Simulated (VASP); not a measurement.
# CoO: which input changes matter

Which changes to a sound input spoil a run on CoO, which are harmless, and which give a warning? All runs use PBEsol. The start is a cell from a database of measured crystal structures.

Program: VASP 6.6.1. Level of theory: PBEsol, spin-polarised from a ferromagnetic start (one magnetic atom a cell); plane waves and PAW (Co, O). Results are calculated unless marked as measured.

Most raw output is cut from this account.

**1. Set-up**

Symmetry: Fm-3m, No. 225, cubic system. Conventional cell: a = 4.263 Å, b = 4.263 Å, c = 4.263 Å, α = 90.00°, β = 90.00°, γ = 90.00°. Nearest to Co lie 6 O at 2.13 Å. Nearest to O lie 6 Co at 2.13 Å. Farther neighbours and most contacts between anions are not listed.

**2. Reference run**

A single point gives energy, forces and stress at these settings. PBEsol restores the gradient expansion of exchange and is tuned for the cells of solids.

File INCAR:

```
SYSTEM = CoO
PREC = Accurate
ENCUT = 520
EDIFF = 1E-06
NELM = 100
ISMEAR = -1
SIGMA = 0.05
LREAL = .FALSE.
ALGO = Normal
GGA = PS
NBANDS = 16
ISPIN = 2
MAGMOM = 2 0
LASPH = .TRUE.
LMAXMIX = 4
LORBIT = 11
LWAVE = .FALSE.
LCHARG = .FALSE.
KPAR = 2
ISIF = 2
```

File POSCAR:

```
CoO
1.0
    0.0000000000      2.1315000000      2.1315000000
    2.1315000000      0.0000000000      2.1315000000
    2.1315000000      2.1315000000      0.0000000000
Co O
1 1
Direct
    0.0000000000      0.0000000000      0.0000000000
    0.5000000000      0.5000000000      0.5000000000
```

File KPOINTS:

```
Automatic mesh
0
Gamma
11 11 11
0 0 0
```

Potentials, in the order of the species: Co and O (PBE family, release 64).

Run with:

```
mpirun -np 2 vasp_std
```

Wall time 19 s (2 MPI ranks of AMD EPYC 7R43, shared host); peak memory 0.26 GiB; 37 s of CPU time.

The cell holds one magnetic atom, so no antiferromagnetic order fits into it. Experiment finds antiferromagnetic order in this phase (below 291 K, arxiv:2004.06613), so this ferromagnetic run describes another state. The PAW data sets were made with PBE, which is usual practice but a small mismatch for other functionals. At this level the cell is under a tension of 11.7 GPa, so at these settings it is away from equilibrium. Oxides and halides of Co are often magnetic insulators, and a metal at this level, without U or exact exchange, may be an artefact.

This step gave:

* SCF cycles: 15
* electrons: 15
* bands: 16
* irreducible k-points: 56
* symmetry operations: 48
* free energy (TOTEN): -13.96 eV
* energy at zero smearing: -13.94 eV
* Fermi energy: 7.790 eV
* pressure: -11.67 GPa
* moment of the cell, from the last line of the log: 2.935 μB
* metallic: yes

Spin moment in the PAW sphere by atom:

```
atom  spin moment in the PAW sphere (μB)
 Co1                                2.57
  O2                                0.32
```

The pressure is -11.67 GPa and the largest force 0.000 eV/Å, so the cell is not at a minimum at these settings.

**3. Self-consistent run (PBEsol), changed input**

This run is made with a changed input; what comes of it follows.

Edit INCAR of step 2 so:

```diff
@@ -4,3 +4,3 @@
 EDIFF = 1E-06
-NELM = 100
+NELM = 76
 ISMEAR = -1
@@ -9,3 +9,3 @@
 ALGO = Normal
-GGA = PS
+GGA = ZZ
 NBANDS = 16
```

POSCAR is that of step 2.

KPOINTS is that of step 2.

Run with:

```
mpirun -np 2 vasp_std
```

Elapsed: 2.6 s, on 2 MPI ranks.

VASP stopped before it finished a first electronic cycle.

VASP's message: “Error: One of the selected functionals does not exist.”. No number of this run is used.

The fault in the input: unknown functional word (GGA = "ZZ"). Use a GGA word that VASP lists.

**4. Total energy, forces and stress (PBEsol), changed input**

A single point gives energy, forces and stress at these settings. Some settings are moved from the usual, to see what they do.

Edit INCAR of step 3 so:

```diff
@@ -4,3 +4,3 @@
 EDIFF = 1E-06
-NELM = 76
+NELM = 100
 ISMEAR = -1
@@ -9,3 +9,3 @@
 ALGO = Normal
-GGA = ZZ
+GGA = PS
 NBANDS = 16
@@ -20 +20,4 @@
 ISIF = 2
+ISYM = 3
+IMIX = 1
+AMIX = 0.4
```

POSCAR is that of step 3.

KPOINTS is that of step 3.

Run with:

```
mpirun -np 2 vasp_std
```

It took 7.6 s on 2 MPI ranks.

The run ended with an error.

VASP's message: “internal error in CHECK_FULL_KPOINTS: KPOINTS_FULL not properly initialised”. No number of this run is used.

ISYM = 3 is meant for hybrids and fails here together with this job; the default ISYM avoids it.

**5. Full relaxation (PBEsol), changed input**

The start need not lie at this functional's minimum. ISIF = 3 frees volume, shape and positions, and EDIFFG sets the threshold on forces and stress at which the search stops. Some settings are moved from the usual, to see what they do.

Edit INCAR of step 4 so:

```diff
@@ -5,4 +5,4 @@
 NELM = 100
-ISMEAR = -1
-SIGMA = 0.05
+ISMEAR = 0
+SIGMA = 0.1
 LREAL = .FALSE.
@@ -19,5 +19,5 @@
 KPAR = 2
-ISIF = 2
-ISYM = 3
-IMIX = 1
-AMIX = 0.4
+IBRION = 2
+NSW = 60
+ISIF = 3
+EDIFFG = -0.01
```

POSCAR is that of step 4.

KPOINTS is that of step 4.

Run with:

```
mpirun -np 2 vasp_std
```

The job ended after 51 s (2 MPI ranks; peak memory 0.27 GiB; 1.7 min of CPU time).

The run keeps the 48 symmetry operations of its start, so it cannot find a distortion of lower symmetry.

The steps of the relaxation:

```
step  energy less that of the first step (eV)  largest force (eV/Å)  pressure (GPa)  volume (Å³)
   1                                   0.0000                0.0000          -11.68        19.37
   2                                  -0.0379                0.0000            4.25        17.46
   3                                  -0.0477                0.0000            0.49        18.05
   4                                  -0.0477                0.0000           -0.03        18.10
```

```
conventional cell, symmetrised  before  after  change
                         a (Å)   4.263  4.168  -2.2 %
                         b (Å)   4.263  4.168  -2.2 %
                         c (Å)   4.263  4.168  -2.2 %
              volume (Å³/atom)    9.68   9.05  -6.6 %
```

The relaxed structure:

```xyz
2
Lattice="0.0000 2.0839 2.0839 2.0839 0.0000 2.0839 2.0839 2.0839 0.0000" Properties=species:S:1:pos:R:3 pbc="T T T"
Co    0.0000    0.0000    0.0000
O     2.0839    2.0839    2.0839
```

This step gave:

| Property | Result |
| --- | --- |
| free energy (TOTEN) | -14.00 eV |
| energy at zero smearing | -13.99 eV |
| Fermi energy | 8.774 eV |
| pressure | -0.03238 GPa |
| moment of the cell, from the last line of the log | 2.78 μB |
| SCF cycles over all ionic steps | 40 |

Spin moment in the PAW sphere by atom:

```
atom  spin moment in the PAW sphere (μB)
 Co1                                2.45
  O2                                0.28
```

It ends with forces that vanish by symmetry and a pressure of -0.03 GPa.

**6. Full relaxation (PBEsol), changed input, try 2**

Edit INCAR of step 5 so:

```diff
@@ -4,8 +4,8 @@
 EDIFF = 1E-06
-NELM = 100
-ISMEAR = 0
-SIGMA = 0.1
+NELM = 78
+ISMEAR = -1
+SIGMA = 0.05
 LREAL = .FALSE.
 ALGO = Normal
-GGA = PS
+GGA = XX
 NBANDS = 16
@@ -20,3 +20,3 @@
 IBRION = 2
-NSW = 60
+NSW = 30
 ISIF = 3
```

POSCAR is that of step 5.

KPOINTS is that of step 5.

Run with:

```
mpirun -np 2 vasp_std
```

The job ended after 2.6 s (2 MPI ranks).

VASP stopped before it finished a first electronic cycle.

VASP's message: “Error: One of the selected functionals does not exist.”. No number of this run is used.

The fault in the input: unknown functional word (GGA = "XX"). Use a GGA word that VASP lists.

**7. Total energy, forces and stress (PBEsol), changed input, try 2**

File INCAR:

```
SYSTEM = CoO
PREC = Accurate
ENCUT = 520
EDIFF = 1E-06
NELM = 100
ISMEAR = -1
SIGMA = 0.05
LREAL = .FALSE.
ALGO = All
GGA = PS
NBANDS = 16
ISPIN = 2
MAGMOM = 2 0
LASPH = .TRUE.
LMAXMIX = 4
LORBIT = 11
LWAVE = .FALSE.
LCHARG = .FALSE.
KPAR = 2
ISIF = 2
```

POSCAR is that of step 6.

File KPOINTS:

```
Automatic mesh
0
Monkhorst-Pack
6 6 6
0 0 0
```

Run with:

```
mpirun -np 2 vasp_std
```

Run time: 18 s. Hardware: 2 MPI ranks; peak memory 0.26 GiB; 34 s of CPU time.

The run converged; its settings lie outside those of the reference runs, so its numbers are set aside.

Against the sound run on this cell (reference run) the energy at zero smearing moves by -0.2 meV an atom and the pressure by +0.76 GPa.

Settings moved from the usual: ALGO = All, k-mesh = 6×6×6 and shifted = True.

The mesh holds 28 irreducible points against 56. ALGO acts on the way to self-consistency or on speed; a fully converged result doesn't depend on them, though slow mixing can meet EDIFF with the stress still off.

**8. Full relaxation (PBEsol)**

Properties are meant for the cell that this level of theory prefers, so cell and atoms are relaxed first (ISIF = 3) until forces and stress are small; EDIFFG sets the threshold.

Edit INCAR of step 7 so:

```diff
@@ -8,3 +8,3 @@
 LREAL = .FALSE.
-ALGO = All
+ALGO = Normal
 GGA = PS
@@ -19,2 +19,5 @@
 KPAR = 2
-ISIF = 2
+IBRION = 2
+NSW = 60
+ISIF = 3
+EDIFFG = -0.01
```

POSCAR is that of step 7.

File KPOINTS:

```
Automatic mesh
0
Gamma
11 11 11
0 0 0
```

Run with:

```
mpirun -np 2 vasp_std
```

The job ended after 64 s (2 MPI ranks; peak memory 0.26 GiB).

The steps of the relaxation:

```
step  energy less that of the first step (eV)  largest force (eV/Å)  pressure (GPa)  volume (Å³)
   1                                   0.0000                0.0000          -11.67        19.37
   2                                  -0.0385                0.0000            4.46        17.46
   3                                  -0.0478                0.0000            0.41        18.04
   4                                  -0.0478                0.0000           -0.02        18.08
```

```
conventional cell, symmetrised  before  after  change
                         a (Å)   4.263  4.167  -2.3 %
                         b (Å)   4.263  4.167  -2.3 %
                         c (Å)   4.263  4.167  -2.3 %
              volume (Å³/atom)    9.68   9.04  -6.6 %
```

Final coordinates:

```xyz
2
Lattice="0.0000 2.0833 2.0833 2.0833 0.0000 2.0833 2.0833 2.0833 0.0000" Properties=species:S:1:pos:R:3 pbc="T T T"
Co    0.0000    0.0000    0.0000
O     2.0833    2.0833    2.0833
```

This step gave:

* free energy (TOTEN): -14.01 eV
* Fermi energy: 8.785 eV
* pressure: -0.01758 GPa
* moment of the cell, from the last line of the log: 2.756 μB

It ends with forces that vanish by symmetry and a pressure of -0.02 GPa.

**9. The runs together**

| changed | job | ended | energy (meV/atom) | pressure (GPa) | volume (%) |
| --- | --- | --- | --- | --- | --- |
| GGA = ZZ | single point | refused | - | - | - |
| ISYM = 3, IMIX = 1, AMIX = 0.4 | single point | crashed | - | - | - |
| ISMEAR = 0, SIGMA = 0.1 | relaxation | converged | - | - | +0.1 |
| GGA = XX | relaxation | refused | - | - | - |
| ALGO = All, k = 6×6×6, shifted = True | single point | converged | -0.19 | +0.76 | - |

**10. Results**

| Quantity | Value |
| --- | --- |
| GGA = ZZ (single point) | refused |
| ISYM = 3, IMIX = 1, AMIX = 0.4 (single point) | crashed |
| ISMEAR = 0, SIGMA = 0.1 (relaxation) | converged, volume +0.1 % |
| GGA = XX (relaxation) | refused |
| ALGO = All, k = 6×6×6, shifted = True (single point) | converged, -0.19 meV/atom |

Changes that show themselves, by a stop, a warning or no convergence: GGA = ZZ; ISYM = 3, IMIX = 1, AMIX = 0.4; GGA = XX (where several settings stand together, the step names the one at fault, if it is known). Differences of single points are from the reference run, and of volumes from the sound relaxation. A metal found without U or exact exchange in such a compound may be an artefact of the functional and of the small cell. Only the typed magnetic starts were tried, so the magnetic ground state may differ and with it the other results. Only ferromagnetic starts were used, while the crystal orders antiferromagnetically, so what depends on the order belongs to another state.

[Lines on the potential files, build, host, timing and source positions are cut from VASP's logs without a mark.]

[Logs are printed without paths, hosts, clocks, repeated set-up lines and the standing remarks that a program may print on its own settings, such as how far it seeks lower states.]

[Hosts, paths, dates, database ids (printed as entryN), source tags and the programs' standing remarks are cut or masked in the printed files.]
